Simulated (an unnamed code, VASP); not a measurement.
# GaP: VASP beside the unnamed code

Aim: how closely do two programs agree when they are given the same cell, functional and k mesh? The cell is taken from a series of runs on this material, whose earlier steps may have relaxed, scaled, displaced or heated it; both programs get it as it stands.

Program: the unnamed code. Level of theory: plane waves, with VASP 6.6.1 beside it; LDA. Results are calculated unless marked as measured.

**1. Set-up**

The structure is cubic, space group F-43m (No. 216). Conventional cell: a = 5.387 Å, b = 5.387 Å, c = 5.387 Å, α = 90.00°, β = 90.00°, γ = 90.00°. Nearest to Ga lie 4 P at 2.33 Å. P has 4 Ga at 2.33 Å nearest. Farther neighbours are not listed.

As a file:

```cif
data_structure
_symmetry_space_group_name_H-M 'F-43m'
_symmetry_Int_Tables_number 216
_cell_length_a 5.3875
_cell_length_b 5.3875
_cell_length_c 5.3875
_cell_angle_alpha 90.000
_cell_angle_beta 90.000
_cell_angle_gamma 90.000
_cell_volume 156.37
loop_
_atom_site_label
_atom_site_type_symbol
_atom_site_symmetry_multiplicity
_atom_site_Wyckoff_symbol
_atom_site_fract_x
_atom_site_fract_y
_atom_site_fract_z
_atom_site_occupancy
Ga1 Ga 4 a 0.00000 0.00000 0.00000 1
P1 P 4 d 0.25000 0.25000 0.75000 1
```

**2. VASP: zone-centre phonons, LDA**

Second derivatives magnify differences that forces hide, and they need a tight electronic threshold.

Lines of VASP's logs that name or quote its potential files are left out.

File INCAR:

```
SYSTEM = GaP
PREC = Accurate
ENCUT = 500
EDIFF = 1E-08
NELM = 120
ISMEAR = 0
SIGMA = 0.01
LREAL = .FALSE.
ALGO = Normal
GGA = PW92
NBANDS = 15
LORBIT = 11
LWAVE = .FALSE.
LCHARG = .FALSE.
ISIF = 2
IBRION = 8
LEPSILON = .TRUE.
LASPH = .TRUE.
GGA_COMPAT = .FALSE.
EFERMI = MIDGAP
KPAR = 2
```

File POSCAR:

```
GaP
1.0
   -2.6937309220      0.0000000000      2.6937309220
    0.0000000000      2.6937309220      2.6937309220
   -2.6937309220      2.6937309220      0.0000000000
Ga P
1 1
Direct
    0.0000000000      0.0000000000      0.0000000000
    0.2500000000      0.2500000000      0.2500000000
```

File KPOINTS:

```
Automatic mesh
0
Gamma
8 8 8
0 0 0
```

Potentials, in the order of the species: Ga_d and P (LDA family, release 64).

Run with:

```sh
> mpirun -np 2 vasp_std
```

Numbers of over 12 decimals in the logs are rounded to 6 here.

The program printed:

```text
[banner, memory and clock lines left out]
running    2 mpi-ranks, on    1 nodes
 distrk:  each k-point on    1 cores,    2 groups
 distr:  one band on    1 cores,    1 groups

 POSCAR found type information on POSCAR GaP
 POSCAR found :  2 types and       2 ions
|                                                                             |
|               ----> ADVICE to this user running VASP <----                  |
|                                                                             |
|     You enforced a specific xc type in the INCAR file but a different       |
|     [... a line on the potential file left out ...]
|     I HOPE YOU KNOW WHAT YOU ARE DOING!                                     |
|                                                                             |

 LDA part: xc-table for (Slater(with rela. corr.)+PW92), standard interpolation
 POSCAR, INCAR and KPOINTS ok, starting setup
 FFT: planning ... GRIDC
 FFT: planning ... GRID_SOFT
 FFT: planning ... GRID
 WAVECAR not read
 entering main loop
       N       E                     dE             d eps       ncg     rms          rms(c)
DAV:   1     0.825692264150E+02    0.82569E+02   -0.89396E+03   893   0.175E+03
DAV:   2    -0.418495593504E+01   -0.86754E+02   -0.82483E+02   968   0.324E+02
DAV:   3    -0.106683466304E+02   -0.64834E+01   -0.64597E+01  1094   0.702E+01
DAV:   4    -0.107797851592E+02   -0.11144E+00   -0.11140E+00  1018   0.101E+01
DAV:   5    -0.107822744893E+02   -0.24893E-02   -0.24891E-02  1174   0.134E+00    0.449E+00
DAV:   6    -0.105020338111E+02    0.28024E+00   -0.38868E-01  1333   0.113E+01    0.290E+00
DAV:   7    -0.104509263597E+02    0.51107E-01   -0.94900E-02  1156   0.226E+00    0.107E+00
DAV:   8    -0.104462851317E+02    0.46412E-02   -0.12321E-02  1095   0.129E+00    0.212E-01
DAV:   9    -0.104462460194E+02    0.39112E-04   -0.10486E-03  1301   0.426E-01    0.629E-02
DAV:  10    -0.104462430803E+02    0.29391E-05   -0.52388E-05  1327   0.910E-02    0.249E-02
DAV:  11    -0.104462491631E+02   -0.60828E-05   -0.89892E-06  1137   0.446E-02    0.764E-03
DAV:  12    -0.104462489615E+02    0.20162E-06   -0.51187E-07  1102   0.789E-03    0.511E-03
DAV:  13    -0.104462489357E+02    0.25752E-07   -0.21073E-07  1178   0.478E-03    0.936E-04
DAV:  14    -0.104462489348E+02    0.93132E-09   -0.10119E-08   733   0.124E-03
   1 F= -.10446249E+02 E0= -.10446249E+02  d E =0.000000E+00
 Linear response reoptimize wavefunctions to high precision
DAV:   1    -0.104462489350E+02   -0.15734E-09   -0.19677E-09   940   0.418E-04
DAV:   2    -0.104462489350E+02    0.27285E-11   -0.21969E-10   617   0.138E-04
 Linear response G [H, r] |phi>, progress :
  Direction:   1
       N       E                     dE             d eps       ncg     rms
RMM:   1    -0.399774648418E+02   -0.39977E+02    0.13955E+02  1022   0.239E+02
RMM:   2    -0.503558285789E+02   -0.10378E+02   -0.59243E+00  1787   0.347E+01
RMM:   3    -0.528166044185E+02   -0.24608E+01   -0.24417E+00  1756   0.860E+00
RMM:   4    -0.527911562117E+02    0.25448E-01    0.19618E-02  1854   0.238E+00
RMM:   5    -0.528111821576E+02   -0.20026E-01   -0.40609E-02  1842   0.594E-01
RMM:   6    -0.528077659284E+02    0.34162E-02    0.42319E-03  1881   0.192E-01
RMM:   7    -0.528083392369E+02   -0.57331E-03   -0.63713E-04  1906   0.670E-02
RMM:   8    -0.528082930260E+02    0.46211E-04   -0.17426E-05  1921   0.261E-02
RMM:   9    -0.528082969975E+02   -0.39715E-05   -0.34009E-05  1904   0.115E-02
RMM:  10    -0.528082950986E+02    0.18989E-05   -0.94949E-06  1865   0.617E-03
RMM:  11    -0.528082959547E+02   -0.85612E-06   -0.16877E-05  1656   0.360E-03
RMM:  12    -0.528082957433E+02    0.21135E-06   -0.14331E-05  1389   0.267E-03
RMM:  13    -0.528082957669E+02   -0.23604E-07   -0.14574E-05  1166   0.204E-03
RMM:  14    -0.528082955159E+02    0.25106E-06   -0.11832E-05  1029   0.188E-03
RMM:  15    -0.528082953816E+02    0.13432E-06   -0.10482E-05   931   0.173E-03
RMM:  16    -0.528082955133E+02   -0.13171E-06   -0.12046E-05   895   0.175E-03
RMM:  17    -0.528082955637E+02   -0.50485E-07   -0.11439E-05   890   0.169E-03
RMM:  18    -0.528082955569E+02    0.68781E-08   -0.18847E-05   860   0.173E-03
 Linear response G [H, r] |phi>, progress :
  Direction:   2
       N       E                     dE             d eps       ncg     rms
RMM:   1    -0.408957364599E+02   -0.40896E+02    0.16733E+02  1011   0.240E+02
RMM:   2    -0.495518921727E+02   -0.86562E+01   -0.12390E+01  1799   0.355E+01
RMM:   3    -0.514522857315E+02   -0.19004E+01   -0.26128E+00  1793   0.869E+00
RMM:   4    -0.514242035696E+02    0.28082E-01    0.14352E-02  1862   0.238E+00
RMM:   5    -0.514438945931E+02   -0.19691E-01   -0.39720E-02  1860   0.614E-01
RMM:   6    -0.514405337823E+02    0.33608E-02    0.39749E-03  1883   0.202E-01
[...]
RMM:   1    -0.130667585714E+00   -0.13067E+00    0.67535E+00   958   0.943E+00
RMM:   2    -0.147837645439E+01   -0.13477E+01   -0.80677E-02  1714   0.186E+00
RMM:   3    -0.148187018483E+01   -0.34937E-02   -0.23885E-02  1855   0.583E-01
RMM:   4    -0.148217804496E+01   -0.30786E-03   -0.76086E-04  1861   0.143E-01
RMM:   5    -0.148218215396E+01   -0.41090E-05   -0.40036E-05  1844   0.430E-02
RMM:   6    -0.148218398780E+01   -0.18338E-05   -0.10054E-05  1863   0.144E-02
[...]
change of polarisation eV/A/(eV/A) component  1 :     2.254    -0.760    -0.342
 dielectric tensor                  component  1 :    11.435    -3.517    -1.584
 Linear response to external field, progress :
  Direction:   2
       N       E                     dE             d eps       ncg     rms          rms(c)
RMM:   1    -0.127731114922E+00   -0.12773E+00    0.52717E+00  3133   0.845E+00
RMM:   2    -0.120097401593E+01   -0.10732E+01   -0.72818E-02  5648   0.176E+00    0.148E+00
RMM:   3    -0.115623717362E+01    0.44737E-01   -0.29723E-02  5726   0.101E+00    0.853E-01
RMM:   4    -0.117718950739E+01   -0.20952E-01   -0.25680E-02  5780   0.931E-01    0.158E-01
RMM:   5    -0.118422240690E+01   -0.70329E-02   -0.15307E-03  5930   0.268E-01    0.358E-02
RMM:   6    -0.118735314580E+01   -0.31307E-02   -0.14175E-04  5916   0.869E-02    0.274E-02
RMM:   7    -0.118740735178E+01   -0.54206E-04   -0.11291E-05  5875   0.316E-02    0.272E-03
RMM:   8    -0.118756753542E+01   -0.16018E-03    0.20510E-06  6063   0.103E-02    0.801E-04
RMM:   9    -0.118754244856E+01    0.25087E-04    0.15955E-06  6059   0.406E-03    0.305E-04
RMM:  10    -0.118754126991E+01    0.11787E-05    0.76257E-07  5991   0.152E-03    0.114E-04
RMM:  11    -0.118753781402E+01    0.34559E-05    0.99972E-08  5799   0.668E-04    0.795E-05
RMM:  12    -0.118753679203E+01    0.10220E-05    0.15398E-07  4528   0.250E-04    0.294E-05
RMM:  13    -0.118753643950E+01    0.35253E-06    0.71300E-08  2748   0.116E-04    0.744E-06
 change of polarisation eV/A/(eV/A) component  2 :    -0.781     2.254     0.363
 dielectric tensor                  component  2 :    -3.613    11.435     1.681
 Linear response to external field, progress :
  Direction:   3
       N       E                     dE             d eps       ncg     rms          rms(c)
RMM:   1    -0.136583123300E+00   -0.13658E+00    0.51831E+00  3133   0.845E+00
RMM:   2    -0.120104808123E+01   -0.10645E+01   -0.72504E-02  5645   0.175E+00    0.148E+00
RMM:   3    -0.115625266210E+01    0.44795E-01   -0.29693E-02  5728   0.101E+00    0.853E-01
RMM:   4    -0.117718541328E+01   -0.20933E-01   -0.25510E-02  5774   0.930E-01    0.158E-01
RMM:   5    -0.118422695299E+01   -0.70415E-02   -0.15779E-03  5929   0.268E-01    0.359E-02
RMM:   6    -0.118735118763E+01   -0.31242E-02   -0.12816E-04  5920   0.866E-02    0.273E-02
RMM:   7    -0.118740735491E+01   -0.56167E-04   -0.13854E-05  5873   0.316E-02    0.268E-03
RMM:   8    -0.118756606961E+01   -0.15871E-03    0.36046E-06  6049   0.103E-02    0.795E-04
RMM:   9    -0.118754112078E+01    0.24949E-04    0.97585E-07  6066   0.406E-03    0.302E-04
RMM:  10    -0.118754009341E+01    0.10274E-05    0.64327E-07  5989   0.152E-03    0.113E-04
RMM:  11    -0.118753668263E+01    0.34108E-05    0.12420E-07  5802   0.668E-04    0.795E-05
RMM:  12    -0.118753565192E+01    0.10307E-05    0.13391E-07  4493   0.250E-04    0.296E-05
RMM:  13    -0.118753529610E+01    0.35582E-06    0.45353E-08  2740   0.116E-04    0.695E-06
 change of polarisation eV/A/(eV/A) component  3 :    -0.536     0.608     2.254
 dielectric tensor                  component  3 :    -2.482     2.813    11.435
 Linear response DOF=           2
 Linear response progress:
  Degree of freedom:   1/  2
       N       E                     dE             d eps       ncg     rms          rms(c)
RMM:   1    -0.167092259817E+00   -0.16709E+00    0.12015E-01  3591   0.868E+00
RMM:   2    -0.165189845285E+00    0.19024E-02   -0.26738E-02  5444   0.140E+00    0.573E-02
RMM:   3    -0.165412843801E+00   -0.22300E-03   -0.32209E-03  5712   0.400E-01    0.430E-02
[... 3 lines left out ...]
RMM:   7    -0.165281768454E+00   -0.44276E-05    0.18634E-05  5995   0.522E-03    0.128E-04
RMM:   8    -0.165281801849E+00   -0.33395E-07    0.79790E-06  5980   0.219E-03    0.668E-05
RMM:   9    -0.165281748744E+00    0.53105E-07    0.59086E-06  6054   0.949E-04    0.351E-05
RMM:  10    -0.165282092461E+00   -0.34372E-06    0.80697E-07  6031   0.432E-04    0.705E-06
RMM:  11    -0.165282103263E+00   -0.10802E-07    0.11539E-06  6041   0.204E-04    0.437E-06
RMM:  12    -0.165282121232E+00   -0.17969E-07    0.76232E-07  6130   0.977E-05    0.172E-06
RMM:  13    -0.165282148116E+00   -0.26884E-07    0.65359E-07  6032   0.497E-05    0.171E-06
RMM:  14    -0.165282178494E+00   -0.30378E-07    0.18128E-07  5846   0.277E-05    0.298E-07
RMM:  15    -0.165282179868E+00   -0.13741E-08    0.15685E-07  4855   0.176E-05    0.125E-07
RMM:  16    -0.165282184501E+00   -0.46325E-08    0.10101E-07  3816   0.132E-05    0.174E-07
RMM:  17    -0.165282188539E+00   -0.40383E-08    0.55737E-08  3393   0.112E-05    0.185E-07
 first order change of Fermi-energy   0.10494E+01
 force on displaced ion       1 direction 1 : -10.540  -0.000  -0.000
 Born effective charge ion    1 direction 1 :   2.047   0.000   0.000
 Linear response progress:
  Degree of freedom:   2/  2
       N       E                     dE             d eps       ncg     rms          rms(c)
RMM:   1    -0.506808506781E-01   -0.50681E-01    0.71361E-03  6483   0.183E+00
RMM:   2    -0.473700055852E-01    0.33108E-02   -0.55524E-03  5180   0.531E-01    0.122E-01
RMM:   3    -0.474329195505E-01   -0.62914E-04   -0.43947E-04  5680   0.172E-01    0.598E-02
RMM:   4    -0.477027517537E-01   -0.26983E-03   -0.18902E-05  5596   0.651E-02    0.114E-02
RMM:   5    -0.477204661646E-01   -0.17714E-04    0.72327E-06  5959   0.220E-02    0.689E-03
RMM:   6    -0.477056226359E-01    0.14844E-04   -0.40985E-07  5631   0.788E-03    0.402E-03
RMM:   7    -0.477059870859E-01   -0.36445E-06   -0.10676E-06  5893   0.297E-03    0.578E-04
RMM:   8    -0.477038198847E-01    0.21672E-05   -0.19906E-07  5755   0.993E-04    0.140E-04
RMM:   9    -0.477035097808E-01    0.31010E-06   -0.33353E-08  5971   0.320E-04    0.183E-05
RMM:  10    -0.477035480599E-01   -0.38279E-07    0.21696E-09  5804   0.110E-04    0.495E-06
RMM:  11    -0.477035462538E-01    0.18061E-08   -0.27522E-09  5964   0.415E-05    0.488E-06
 first order change of Fermi-energy  -0.10499E+01
 force on displaced ion       2 direction 1 : -10.548  -0.000  -0.000
 Born effective charge ion    2 direction 1 :  -2.187   0.000   0.000
 Born effective charges drift removed
 Linear response finished
```

From OUTCAR (step 2):

```text
ion  position               nearest neighbor table
   1  0.000  0.000  0.000-   2 2.33   2 2.33   2 2.33   2 2.33
   2  0.250  0.250  0.250-   1 2.33   1 2.33   1 2.33   1 2.33

  LATTYP: Found a face centered cubic cell.
 ALAT       =     5.3874618440

 Subroutine GETGRP returns: Found 24 space group operations
 (whereof 24 operations were pure point group operations)

The static configuration has the point symmetry T_d .

 Found     29 irreducible k-points:

   k-points           NKPTS =     29   k-points in BZ     NKDIM =     29   number of bands    NBANDS=     15

   dimension x,y,z NGX =    28 NGY =   28 NGZ =   28
   dimension x,y,z NGXF=    56 NGYF=   56 NGZF=   56

   ENCUT  =  500.0 eV  36.75 Ry    6.06 a.u.   6.95  6.95  6.95*2*pi/ulx,y,z

   NELECT =      18.0000    total number of electrons

 k-points in reciprocal lattice and weights: Automatic mesh
   0.00000000  0.00000000  0.00000000       0.002
   0.12500000  0.00000000  0.00000000       0.016
   0.25000000  0.00000000  0.00000000       0.016
   0.37500000  0.00000000  0.00000000       0.016
   0.50000000  0.00000000  0.00000000       0.008
   0.12500000  0.12500000  0.00000000       0.012
   0.25000000  0.12500000  0.00000000       0.047
   0.37500000  0.12500000  0.00000000       0.047
   0.50000000  0.12500000  0.00000000       0.047
[...]
-0.37500000  0.50000000  0.12500000       0.023
  -0.25000000  0.50000000  0.25000000       0.012

 average (electrostatic) potential at core
       1 -66.2531       2 -84.2919

  Total        0.0593077      0.0593077      0.0593077     -0.0000000     -0.0000000      0.0000000
  in kB        2.4306862      2.4306862      2.4306862     -0.0000000     -0.0000000      0.0000000
  external PRESSURE =       2.4306862 kB  Pullay stress =       0.0000000 kB

  energy-cutoff  :      500.00
  volume of cell :       39.09
      direct lattice vectors                 reciprocal lattice vectors
    -2.693730922  0.000000000  2.693730922    -0.185616164 -0.185616164  0.185616164
     0.000000000  2.693730922  2.693730922     0.185616164  0.185616164  0.185616164
    -2.693730922  2.693730922  0.000000000    -0.185616164  0.185616164 -0.185616164

 POSITION                                       TOTAL-FORCE (eV/Angst)
 -----------------------------------------------------------------------------------
      0.00000      0.00000      0.00000        -0.000000     -0.000000     -0.000000
     -1.34687      1.34687      1.34687         0.000000      0.000000      0.000000
 -----------------------------------------------------------------------------------
    total drift:                               -0.000000      0.000000      0.000000

 MACROSCOPIC STATIC DIELECTRIC TENSOR (including local field effects in DFT)
 ------------------------------------------------------
          11.434859     0.000000     0.000000
           0.000000    11.434859     0.000000
          -0.000000    -0.000000    11.434859
 ------------------------------------------------------

 PIEZOELECTRIC TENSOR (including local field effects)  for field in x, y, z        (C/m^2)
          XX          YY          ZZ          XY          YZ          ZX
  --------------------------------------------------------------------------------
  x    -0.00000    -0.00000     0.00000     0.00000     0.78713     0.00000
  y     0.00000    -0.00000    -0.00000     0.00000     0.00000     0.78713
  z     0.00000    -0.00000     0.00000     0.78713     0.00000     0.00000

 BORN EFFECTIVE CHARGES (including local field effects) (in |e|, cummulative output)
 ---------------------------------------------------------------------------------
 ion    1
    1     2.11441     0.00000     0.00000
    2     0.00000     2.11441     0.00000
    3     0.00000     0.00000     2.11441
 ion    2
    1    -2.11441     0.00000     0.00000
    2     0.00000    -2.11441     0.00000
    3     0.00000     0.00000    -2.11441

 Eigenvectors and eigenvalues of the dynamical matrix
 ----------------------------------------------------

   1 f  =   10.962561 THz    68.879801 2PiTHz  365.671670 cm-1    45.337488 meV
             X         Y         Z           dx          dy          dz
      0.000000  0.000000  0.000000     0.554464   -0.000000    0.000000
     -1.346865  1.346865  1.346865    -0.832208    0.000000    0.000000

   2 f  =   10.962561 THz    68.879801 2PiTHz  365.671670 cm-1    45.337488 meV
             X         Y         Z           dx          dy          dz
      0.000000  0.000000  0.000000     0.000000    0.000000   -0.554464
     -1.346865  1.346865  1.346865     0.000000   -0.000000    0.832208

   3 f  =   10.962561 THz    68.879801 2PiTHz  365.671670 cm-1    45.337488 meV
             X         Y         Z           dx          dy          dz
      0.000000  0.000000  0.000000     0.000000   -0.554464    0.000000
     -1.346865  1.346865  1.346865     0.000000    0.832208    0.000000

   4 f/i=    0.001965 THz     0.012349 2PiTHz    0.065557 cm-1     0.008128 meV
             X         Y         Z           dx          dy          dz
      0.000000  0.000000  0.000000    -0.010044   -0.336627   -0.761020
     -1.346865  1.346865  1.346865    -0.006692   -0.224280   -0.507035

   5 f/i=    0.001965 THz     0.012349 2PiTHz    0.065557 cm-1     0.008128 meV
             X         Y         Z           dx          dy          dz
      0.000000  0.000000  0.000000     0.795036   -0.228630    0.090638
     -1.346865  1.346865  1.346865     0.529698   -0.152326    0.060388

   6 f/i=    0.001965 THz     0.012349 2PiTHz    0.065557 cm-1     0.008128 meV
             X         Y         Z           dx          dy          dz
      0.000000  0.000000  0.000000    -0.245736   -0.725934    0.324350
     -1.346865  1.346865  1.346865    -0.163723   -0.483659    0.216101

 MACROSCOPIC STATIC DIELECTRIC TENSOR IONIC CONTRIBUTION
 ------------------------------------------------------
           1.962629    -0.000000    -0.000000
          -0.000000     1.962629     0.000000
          -0.000000     0.000000     1.962629
 ------------------------------------------------------

 ELASTIC MODULI CONTR FROM IONIC RELAXATION (kBar)
 Direction    XX          YY          ZZ          XY          YZ          ZX
 --------------------------------------------------------------------------------
 XX          -0.0000      0.0000     -0.0000      0.0000      0.0000      0.0000
 YY           0.0000     -0.0000      0.0000      0.0000      0.0000     -0.0000
 ZZ          -0.0000      0.0000     -0.0000     -0.0000      0.0000      0.0000
 XY           0.0000      0.0000     -0.0000   -235.2945      0.0000      0.0000
 YZ           0.0000      0.0000      0.0000      0.0000   -235.2945      0.0000
 ZX           0.0000     -0.0000      0.0000      0.0000      0.0000   -235.2945
 --------------------------------------------------------------------------------

 PIEZOELECTRIC TENSOR IONIC CONTR  for field in x, y, z        (C/m^2)
          XX          YY          ZZ          XY          YZ          ZX
  --------------------------------------------------------------------------------
  x     0.00000     0.00000     0.00000     0.00000    -0.63944     0.00000
  y     0.00000    -0.00000     0.00000     0.00000     0.00000    -0.63944
  z     0.00000     0.00000    -0.00000    -0.63944     0.00000    -0.00000
```

The dielectric response converges more slowly with the mesh than energies do, so tensor and charges may still move on a finer one.

**Going back: too coarse a k mesh for the dielectric tensor**

The dielectric tensor of VASP's phonon run in step 2 comes from a 8×8×8 mesh. It converges far more slowly with the k mesh than the energy does, because the transitions with the least energy weigh most and often lie in a small part of the zone. VASP doesn't warn of that, so only denser meshes can show it.

The rerun has a denser mesh (without the modes, to save time). Changes to INCAR:

```diff
-IBRION = 8
-KPAR = 2
+KPAR = 8
```

KPOINTS:

```
Automatic mesh
0
Gamma
16 16 16
0 0 0
```

KPAR shares the k points among the ranks. Before and after:

| run | k mesh | ε∞ xx | Born charge xx of the first Ga (e) | Born charge xx of the first P (e) |
| --- | --- | --- | --- | --- |
| first run | 8×8×8 | 11.435 | 2.114 | -2.114 |
| the same again | 8×8×8 | 11.435 | 2.114 | -2.114 |
| test | 12×12×12 | 10.661 | 2.063 | -2.063 |
| rerun | 16×16×16 | 10.567 | 2.058 | -2.058 |

The last two rows agree within 0.095 in ε∞ and 0.005 e, so these results are converged in this setting to about that. The first run was on 2 MPI ranks of Intel Xeon Platinum 8559C (Emerald Rapids), shared host. The new runs used another build of VASP 6.6.1, on 8 MPI ranks of AMD EPYC (Zen 5) in a virtual machine, shared host.

ε∞ xx goes from 11.435 to 10.567 (-7.6 %), the Born charge xx of the first Ga goes from 2.114 to 2.058 e (-2.7 %) and the Born charge xx of the first P goes from -2.114 to -2.058 e (-2.7 %). These values supersede the first ones. Other numbers and conclusions above still rest on the first settings, and may be off too.

(Part 1 of 2 ends here.)

[Lines on the potential files, build, host, timing and source positions are cut from VASP's logs without a mark.]

[Logs are printed without paths, hosts, clocks, repeated set-up lines and the standing remarks that a program may print on its own settings, such as how far it seeks lower states.]

[Hosts, paths, dates, database ids (printed as entryN), source tags and the programs' standing remarks are cut or masked in the printed files.]

[VASP runs that did not converge can be left out without a line of their own.]
